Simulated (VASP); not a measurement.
Runs of VASP 6.6.1 on MgO. The structure is that of space group Fm-3m (No. 225), or close to it. The cells are those of the table. 

```tsv
task	potentials or basis	cell	k mesh	cutoff (eV)	smearing	ions in elastic constants	second run	gap on the mesh (eV)	pressure (GPa)	relaxed volume (Å³/atom)
single point	VASP PAW LDA potentials, release 64 (Mg, O)	a = 2.941 Å, angles 60.0°, 2 atoms	8 × 8 × 8	520	gaussian 0.1 eV	-	-	5.03	(b)	-
single point	VASP PAW LDA potentials, release 64 (Mg, O)	a = 2.849 Å, angles 60.0°, 2 atoms	10 × 10 × 10	600	gaussian 0.01 eV	-	-	6.07	18.0	-
relaxation of cell and atoms	VASP PAW LDA potentials, release 64 (Mg_sv, O)	relaxed from a = 2.941 Å, angles 60.0°, 2 atoms	10 × 10 × 10	600	gaussian 0.02 eV	-	valence_matched	5.03	0.0	9.02
single point	VASP PAW LDA potentials, release 64 (Mg, O)	a = 3.020 Å, angles 60.0°, 2 atoms	8 × 8 × 8	600	gaussian 0.1 eV	-	-	4.27	-13.5	-
single point	VASP PAW LDA potentials, release 64 (Mg, O)	a = 2.921 Å, angles 60.0°, 2 atoms	10 × 10 × 10	520	gaussian 0.01 eV	-	-	5.24	1.9	-
relaxation of cell and atoms	VASP PAW LDA potentials, release 64 (Mg, O)	relaxed from a = 2.941 Å, angles 60.0°, 2 atoms	10 × 10 × 10	600	gaussian 0.01 eV	-	-	5.15	0.0	8.89
relaxation of cell and atoms	VASP PAW LDA potentials, release 64 (Mg, O)	relaxed to 20 GPa from a = 2.941 Å, angles 60.0°, 2 atoms	10 × 10 × 10	600	gaussian 0.01 eV	-	-	6.17	20.0	-
single point	VASP PAW LDA potentials, release 64 (Mg_sv, O)	a = 2.941 Å, angles 60.0°, 2 atoms	10 × 10 × 10	600	gaussian 0.01 eV	-	valence_matched	5.06	(a)	-
```

Alike in all rows: level LDA; no spin polarisation.

Q: Fill in the values left out.

A: (a) 0.4; (b) -1.7.

Caveats: the cutoff is under 1.25 times the usual one of these potentials, so pressure, stress and relaxed cells hold a basis-set (Pulay) error (some runs); the cell is relaxed towards a set pressure, so the enthalpy falls and the energy may rise (some runs).

The runs don't all hold the same shells in valence.

Checking the settings:

There is a fault in the input of some of the VASP runs behind these results. With these potentials the plane-wave cutoff is too low for an accurate stress. An incomplete basis shows most in the stress, where it acts as a false pressure (Pulay stress), and so also in a relaxed cell. The usual choice for stresses is about 1.3 times the largest ENMAX.

Each run in the table below was done again with the change shown and all else as before. No other runs are compared here.

| run | change | quantity | first run | second run |
| --- | --- | --- | --- | --- |
| MgO, LDA, 10×10×10 mesh, Mg_sv, relaxed cell | ENCUT 600 → 650 | relaxed volume per atom (Å³) | 9.02 | 8.99 |
| MgO, LDA, 10×10×10 mesh, Mg_sv, fixed geometry | ENCUT 600 → 650 | gap on the k mesh (eV) | 5.06 | 5.06 |

The values in the table hardly move, which could only be known by checking.

All runs used VASP 6.6.1, the later ones in a build with local bug fixes that don't change this comparison. The second runs took 4.8 s to 6 s each on one core of an Intel Xeon, on a shared host.

Launch command of the runs: `mpirun -np 1 vasp_std > vasp.out`
